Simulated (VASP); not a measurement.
# GW on GaN, part 2 of 6

Aim: the quasiparticle gap of GaN, and what it costs to get it. The cell is of the zinc-blende type, one of the forms listed for this formula. The start is a computed cell from the Materials Project.

VASP 6.6.1, plane waves and PAW; the level of theory is named at each step.

So far, gap on the k-mesh (eV): step 3 (empty bands, functional PBE) 1.72.

### Step 4. evGW0

This step: evGW0 on PBE; plane waves and PAW (Ga_d_GW, N_GW) (VASP 6.6.1).

The lowest NBANDSGW levels in G are updated for four passes while W stays fixed, so the result depends less on the starting levels.

INCAR reads:

```
SYSTEM = GaN
PREC = Accurate
ENCUT = 450
ISMEAR = 0
SIGMA = 0.01
LREAL = .FALSE.
GGA = PE
NBANDS = 152
ALGO = EVGW0
NELMGW = 4
ENCUTGW = 200
NOMEGA = 48
PRECFOCK = Fast
NBANDSGW = 24
LWAVE = .FALSE.
LCHARG = .FALSE.
```

POSCAR reads:

```
GaN
1.0
    0.0000000000      2.2535006075      2.2535006075
    2.2535006075      0.0000000000      2.2535006075
    2.2535006075      2.2535006075      0.0000000000
Ga N
1 1
Direct
    0.0000000000      0.0000000000      0.0000000000
    0.7500000000      0.7500000000      0.7500000000
```

KPOINTS reads:

```
Automatic mesh
0
Gamma
6 6 6
0 0 0
```

PAW data sets: Ga_d_GW and N_GW (PBE family, release 64).

Run with:

```bash
> mpirun -np 8 vasp_std
```

The log of the run:

```text
[banner, memory and clock lines left out]
running    8 mpi-ranks, on    1 nodes
 distrk:  each k-point on    8 cores,    1 groups
 distr:  one band on    1 cores,    8 groups

 POSCAR found type information on POSCAR GaN
 POSCAR found :  2 types and       2 ions
 [... a notice as in an earlier step ...]

|                                                                             |
|           W    W    AA    RRRRR   N    N  II  N    N   GGGG   !!!           |
|           W    W   A  A   R    R  NN   N  II  NN   N  G    G  !!!           |
|           W    W  A    A  R    R  N N  N  II  N N  N  G       !!!           |
|           W WW W  AAAAAA  RRRRR   N  N N  II  N  N N  G  GGG   !            |
|           WW  WW  A    A  R   R   N   NN  II  N   NN  G    G                |
|           W    W  A    A  R    R  N    N  II  N    N   GGGG   !!!           |
|                                                                             |
|     The default for ENCUTGWSOFT is different in this version of VASP.       |
|     please manually set ENCUTGWSOFT =200 in the INCAR file.                 |
|                                                                             |

 LDA part: xc-table for (Slater+PW92), standard interpolation
 found WAVECAR, reading the header
 POSCAR, INCAR and KPOINTS ok, starting setup
 FFT: planning ... GRIDC
 FFT: planning ... GRID_SOFT
 FFT: planning ... GRID
 reading WAVECAR
 the WAVECAR file was read successfully
 initial charge from wavefunction
 available memory per node:     91.41 GB, setting MAXMEM to     93605

 The Fermi energy was updated, please check that it is located mid-gap
 values below the HOMO (VB) or above the LUMO (CB) will cause erroneous energies
 E-fermi :   5.9591

 calculate exact exchange contribution
 the WAVEDER file was read successfully
energies w=
    0.000    0.000    0.760    0.000    1.518    0.000    2.269    0.000
    3.011    0.000    3.743    0.000    4.463    0.000    5.170    0.000
    5.864    0.000    6.545    0.000    7.214    0.000    7.872    0.000
    8.521    0.000    9.162    0.000    9.797    0.000   10.429    0.000
   11.059    0.000   11.691    0.000   12.327    0.000   12.970    0.000
   13.624    0.000   14.291    0.000   14.977    0.000   15.685    0.000
   16.419    0.000   17.187    0.000   17.994    0.000   18.848    0.000
   19.758    0.000   20.735    0.000   21.792    0.000   22.945    0.000
   24.215    0.000   25.625    0.000   27.209    0.000   29.008    0.000
   31.077    0.000   33.489    0.000   36.347    0.000   39.796    0.000
   44.047    0.000   49.425    0.000   56.446    0.000   65.999    0.000
   79.733    0.000  101.111    0.000  138.839    0.000  222.853    0.000
 responsefunction array rank=     176
 LDA part: xc-table for (Slater+PW92), standard interpolation

 min. memory requirement per mpi rank    188.7 MB, per node   1509.8 MB

 allocating   6 responsefunctions rank=   176
 shmem allocating  48 responsefunctions rank=   176
 response function shared by NCSHMEM nodes    1
 Doing            6  frequencies on each core in blocks of           48
NQ=   1    0.0000    0.0000    0.0000,
|.........|.........|.........|.........|.........|.........|.........|.........
 performed        672000 updates of chi_q(r,r)
 total number of BLAS operations        153.71 Gflops
NQ=   2    0.1667    0.0000    0.0000,
|.........|.........|.........|.........|.........|.........|.........|.........
 performed       1840000 updates of chi_q(r,r)
 total number of BLAS operations        372.60 Gflops
NQ=   3    0.3333    0.0000    0.0000,
|.........|.........|.........|.........|.........|.........|.........|.........
 performed       3008000 updates of chi_q(r,r)
 total number of BLAS operations        591.49 Gflops
NQ=   4    0.5000    0.0000    0.0000,
|.........|.........|.........|.........|.........|.........|.........|.........
 performed       4001000 updates of chi_q(r,r)
 total number of BLAS operations        784.96 Gflops
NQ=   5    0.1667    0.1667    0.0000,
|.........|.........|.........|.........|.........|.........|.........|.........
 performed       5169000 updates of chi_q(r,r)
 total number of BLAS operations       1003.86 Gflops
NQ=   6    0.3333    0.1667    0.0000,
|.........|.........|.........|.........|.........|.........|.........|.........
 performed       6965000 updates of chi_q(r,r)
 total number of BLAS operations       1327.19 Gflops
NQ=   7    0.5000    0.1667    0.0000,
|.........|.........|.........|.........|.........|.........|.........|.........
 performed       8761000 updates of chi_q(r,r)
 total number of BLAS operations       1633.51 Gflops
NQ=   8   -0.3333    0.1667    0.0000,
|.........|.........|.........|.........|.........|.........|.........|.........
 performed      10557000 updates of chi_q(r,r)
 total number of BLAS operations       1935.65 Gflops
NQ=   9   -0.1667    0.1667    0.0000,
|.........|.........|.........|.........|.........|.........|.........|.........
 performed      12119000 updates of chi_q(r,r)
 total number of BLAS operations       2202.16 Gflops
NQ=  10    0.3333    0.3333    0.0000,
|.........|.........|.........|.........|.........|.........|.........|.........
 performed      13287000 updates of chi_q(r,r)
 total number of BLAS operations       2388.06 Gflops
NQ=  11    0.5000    0.3333    0.0000,
|.........|.........|.........|.........|.........|.........|.........|.........
 performed      15083000 updates of chi_q(r,r)
 total number of BLAS operations       2686.04 Gflops
NQ=  12   -0.3333    0.3333    0.0000,
|.........|.........|.........|.........|.........|.........|.........|.........
 performed      16645000 updates of chi_q(r,r)
 total number of BLAS operations       2938.15 Gflops
NQ=  13    0.5000    0.5000    0.0000,
|.........|.........|.........|.........|.........|.........|.........|.........
 performed      17536000 updates of chi_q(r,r)
 total number of BLAS operations       3098.64 Gflops
NQ=  14    0.5000    0.3333    0.1667,
|.........|.........|.........|.........|.........|.........|.........|.........
 performed      19551000 updates of chi_q(r,r)
 total number of BLAS operations       3447.00 Gflops
NQ=  15   -0.3333    0.3333    0.1667,
|.........|.........|.........|.........|.........|.........|.........|.........
 performed      21449000 updates of chi_q(r,r)
 total number of BLAS operations       3788.73 Gflops
NQ=  16   -0.3333    0.5000    0.1667,
|.........|.........|.........|.........|.........|.........|.........|.........
 performed      23019000 updates of chi_q(r,r)
 total number of BLAS operations       4071.35 Gflops
 resolving degeneracies of screened two electron integrals

[...]
total number of BLAS operations       3788.73 Gflops
NQ=  16   -0.3333    0.5000    0.1667,
|.........|.........|.........|.........|.........|.........|.........|.........
 performed      23019000 updates of chi_q(r,r)
 total number of BLAS operations       4071.35 Gflops
 resolving degeneracies of screened two electron integrals

 calculate QP shifts <psi_nk| G(iteration)W_0 |psi_nk>: iteration 2
 allocating   6 responsefunctions rank=   176
 shmem allocating  48 responsefunctions rank=   176
 response function shared by NCSHMEM nodes    1
 Doing            6  frequencies on each core in blocks of           48
NQ=   1    0.0000    0.0000    0.0000,
|.........|.........|.........|.........|.........|.........|.........|.........
 performed        672000 updates of chi_q(r,r)
 total number of BLAS operations        153.71 Gflops
NQ=   2    0.1667    0.0000    0.0000,
|.........|.........|.........|.........|.........|.........|.........|.........
 performed       1840000 updates of chi_q(r,r)
 total number of BLAS operations        372.60 Gflops
NQ=   3    0.3333    0.0000    0.0000,
|.........|.........|.........|.........|.........|.........|.........|.........
 performed       3008000 updates of chi_q(r,r)
 total number of BLAS operations        591.49 Gflops
NQ=   4    0.5000    0.0000    0.0000,
|.........|.........|.........|.........|.........|.........|.........|.........
 performed       4001000 updates of chi_q(r,r)
 total number of BLAS operations        784.96 Gflops
NQ=   5    0.1667    0.1667    0.0000,
|.........|.........|.........|.........|.........|.........|.........|.........
 performed       5169000 updates of chi_q(r,r)
 total number of BLAS operations       1003.86 Gflops
NQ=   6    0.3333    0.1667    0.0000,
|.........|.........|.........|.........|.........|.........|.........|.........
 performed       6965000 updates of chi_q(r,r)
 total number of BLAS operations       1327.19 Gflops
NQ=   7    0.5000    0.1667    0.0000,
|.........|.........|.........|.........|.........|.........|.........|.........
 performed       8761000 updates of chi_q(r,r)
 total number of BLAS operations       1633.51 Gflops
NQ=   8   -0.3333    0.1667    0.0000,
|.........|.........|.........|.........|.........|.........|.........|.........
 performed      10557000 updates of chi_q(r,r)
 total number of BLAS operations       1935.65 Gflops
NQ=   9   -0.1667    0.1667    0.0000,
|.........|.........|.........|.........|.........|.........|.........|.........
 performed      12119000 updates of chi_q(r,r)
 total number of BLAS operations       2202.16 Gflops
NQ=  10    0.3333    0.3333    0.0000,
|.........|.........|.........|.........|.........|.........|.........|.........
 performed      13287000 updates of chi_q(r,r)
 total number of BLAS operations       2388.06 Gflops
NQ=  11    0.5000    0.3333    0.0000,
|.........|.........|.........|.........|.........|.........|.........|.........
 performed      15083000 updates of chi_q(r,r)
 total number of BLAS operations       2686.04 Gflops
NQ=  12   -0.3333    0.3333    0.0000,
|.........|.........|.........|.........|.........|.........|.........|.........
 performed      16645000 updates of chi_q(r,r)
 total number of BLAS operations       2938.15 Gflops
NQ=  13    0.5000    0.5000    0.0000,
|.........|.........|.........|.........|.........|.........|.........|.........
 performed      17536000 updates of chi_q(r,r)
 total number of BLAS operations       3098.64 Gflops
NQ=  14    0.5000    0.3333    0.1667,
|.........|.........|.........|.........|.........|.........|.........|.........
 performed      19551000 updates of chi_q(r,r)
 total number of BLAS operations       3447.00 Gflops
NQ=  15   -0.3333    0.3333    0.1667,
|.........|.........|.........|.........|.........|.........|.........|.........
 performed      21449000 updates of chi_q(r,r)
 total number of BLAS operations       3788.73 Gflops
NQ=  16   -0.3333    0.5000    0.1667,
|.........|.........|.........|.........|.........|.........|.........|.........
 performed      23019000 updates of chi_q(r,r)
 total number of BLAS operations       4071.35 Gflops
 resolving degeneracies of screened two electron integrals

 calculate QP shifts <psi_nk| G(iteration)W_0 |psi_nk>: iteration 3
 allocating   6 responsefunctions rank=   176
 shmem allocating  48 responsefunctions rank=   176
 response function shared by NCSHMEM nodes    1
 Doing            6  frequencies on each core in blocks of           48
NQ=   1    0.0000    0.0000    0.0000,
|.........|.........|.........|.........|.........|.........|.........|.........
 performed        672000 updates of chi_q(r,r)
 total number of BLAS operations        153.71 Gflops
NQ=   2    0.1667    0.0000    0.0000,
|.........|.........|.........|.........|.........|.........|.........|.........
 performed       1840000 updates of chi_q(r,r)
 total number of BLAS operations        372.60 Gflops
NQ=   3    0.3333    0.0000    0.0000,
|.........|.........|.........|.........|.........|.........|.........|.........
 performed       3008000 updates of chi_q(r,r)
 total number of BLAS operations        591.49 Gflops
NQ=   4    0.5000    0.0000    0.0000,
|.........|.........|.........|.........|.........|.........|.........|.........
 performed       4001000 updates of chi_q(r,r)
 total number of BLAS operations        784.96 Gflops
NQ=   5    0.1667    0.1667    0.0000,
|.........|.........|.........|.........|.........|.........|.........|.........
 performed       5169000 updates of chi_q(r,r)
 total number of BLAS operations       1003.86 Gflops
NQ=   6    0.3333    0.1667    0.0000,
|.........|.........|.........|.........|.........|.........|.........|.........
 performed       6965000 updates of chi_q(r,r)
 total number of BLAS operations       1327.19 Gflops
NQ=   7    0.5000    0.1667    0.0000,
|.........|.........|.........|.........|.........|.........|.........|.........
 performed       8761000 updates of chi_q(r,r)
 total number of BLAS operations       1633.51 Gflops
NQ=   8   -0.3333    0.1667    0.0000,
|.........|.........|.........|.........|.........|.........|.........|.........
 performed      10557000 updates of chi_q(r,r)
 total number of BLAS operations       1935.65 Gflops
NQ=   9   -0.1667    0.1667    0.0000,
|.........|.........|.........|.........|.........|.........|.........|.........
 performed      12119000 updates of chi_q(r,r)
 total number of BLAS operations       2202.16 Gflops
NQ=  10    0.3333    0.3333    0.0000,
|.........|.........|.........|.........|.........|.........|.........|.........
 performed      13287000 updates of chi_q(r,r)
 total number of BLAS operations       2388.06 Gflops
NQ=  11    0.5000    0.3333    0.0000,
|.........|.........|.........|.........|.........|.........|.........|.........
 performed      15083000 updates of chi_q(r,r)
 total number of BLAS operations       2686.04 Gflops
NQ=  12   -0.3333    0.3333    0.0000,
|.........|.........|.........|.........|.........|.........|.........|.........
 performed      16645000 updates of chi_q(r,r)
 total number of BLAS operations       2938.15 Gflops
NQ=  13    0.5000    0.5000    0.0000,
|.........|.........|.........|.........|.........|.........|.........|.........
 performed      17536000 updates of chi_q(r,r)
 total number of BLAS operations       3098.64 Gflops
NQ=  14    0.5000    0.3333    0.1667,
|.........|.........|.........|.........|.........|.........|.........|.........
 performed      19551000 updates of chi_q(r,r)
 total number of BLAS operations       3447.00 Gflops
NQ=  15   -0.3333    0.3333    0.1667,
|.........|.........|.........|.........|.........|.........|.........|.........
 performed      21449000 updates of chi_q(r,r)
 total number of BLAS operations       3788.73 Gflops
NQ=  16   -0.3333    0.5000    0.1667,
|.........|.........|.........|.........|.........|.........|.........|.........
 performed      23019000 updates of chi_q(r,r)
 total number of BLAS operations       4071.35 Gflops
 resolving degeneracies of screened two electron integrals

 calculate QP shifts <psi_nk| G(iteration)W_0 |psi_nk>: iteration 4
 entering main loop
```

Elapsed: 11 min, on 8 MPI ranks of AMD EPYC 7R43, shared host; peak memory 1.6 GiB; 85 min of CPU time.

### Going back to the frequency grid

The frequency grid of the run of step 4 drew no warning, which doesn't mean that it is fine enough. The input set NOMEGA = 48 and nothing else about the grid, which reaches 223 eV with a spacing of 0.63 eV near 10 eV. Unless CSHIFT is set, fewer frequencies also mean a wider broadening of the response, and a wide broadening shifts the quasiparticle levels.

The cure is more frequencies, with the end of the grid's dense part (OMEGAMAX) set by hand. CSHIFT is fixed as well, or the broadening would change with every grid. After a fresh ground state and empty bands, the GW step runs with these changes:

```diff
-NOMEGA = 48
+NOMEGA = 384
+KPAR = 2
+MAXMEM = 1400
+OMEGAMAX = 30
+CSHIFT = 0.2
```

MAXMEM only caps each rank's memory and KPAR shares the k points among the ranks. Started by `mpirun -np 16 vasp_std`, it gives these band edges in OUTCAR:

```text
 k-point   1 :       0.0000    0.0000    0.0000
  band No. old QP-enery  QP-energies   sigma(KS)   T+V_ion+V_H  V^pw_x(r,r')   Z            occupation Imag(sigma)
    ...
      9       4.2587       4.2509     -18.5814      22.8299     -21.3413       0.7638       2.0000       0.0055
     10       7.3242       7.3222     -12.8571      20.1788      -9.0917       0.7973       0.0000      -0.0550
```

One finer run alone wouldn't show convergence, so it is part of a series:

| run | NOMEGA | OMEGAMAX (eV) | CSHIFT (eV) | spacing near 10 eV (eV) | gap (eV) | wall time |
| --- | --- | --- | --- | --- | --- | --- |
| first run | 48 | default | default | 0.63 | 3.102 | 11 min |
| the same again | 48 | default | default | 0.63 | 3.102 | 7.1 min |
| test | 192 | 30 | 0.4 | 0.30 | 3.091 | 7.7 min |
| test | 192 | 30 | 0.2 | 0.30 | 3.071 | 7.9 min |
| rerun | 384 | 30 | 0.2 | 0.15 | 3.071 | 11 min |

Doubling the grid from 192 to 384 points moves the gap by 1 meV. Halving the broadening from 0.4 to 0.2 eV moves it by 20 meV. So the frequency integration is now good to about 0.02 eV. Differences are taken before rounding. The first run was on 8 MPI ranks of AMD EPYC 7R43 (Zen 3), shared host. The new runs used another build of VASP 6.6.1, on 16 MPI ranks of AMD EPYC (Zen 3) in a virtual machine, shared host.

The quasiparticle gap on this mesh is 3.07 eV, not 3.10 eV: the first grid put it 0.03 eV (1 %) too high. The GW correction to the starting gap is +1.35 eV in place of +1.38 eV. Any other number above that rests on the quasiparticle levels is still that of the coarse grid. The reruns keep the bands, response cutoff and k mesh of the first, so they say nothing about convergence in those.

[end of part 2 of 6]

[Lines on the potential files, build, host, timing and source positions are cut from VASP's logs without a mark.]

[Logs are printed without paths, hosts, clocks, repeated set-up lines and the standing remarks that a program may print on its own settings, such as how far it seeks lower states.]

[Hosts, paths, dates, database ids (printed as entryN), source tags and the programs' standing remarks are cut or masked in the printed files.]

[Pressures printed for these runs are not shown converged in the cutoff: they can be off by several GPa and have the wrong sign.]
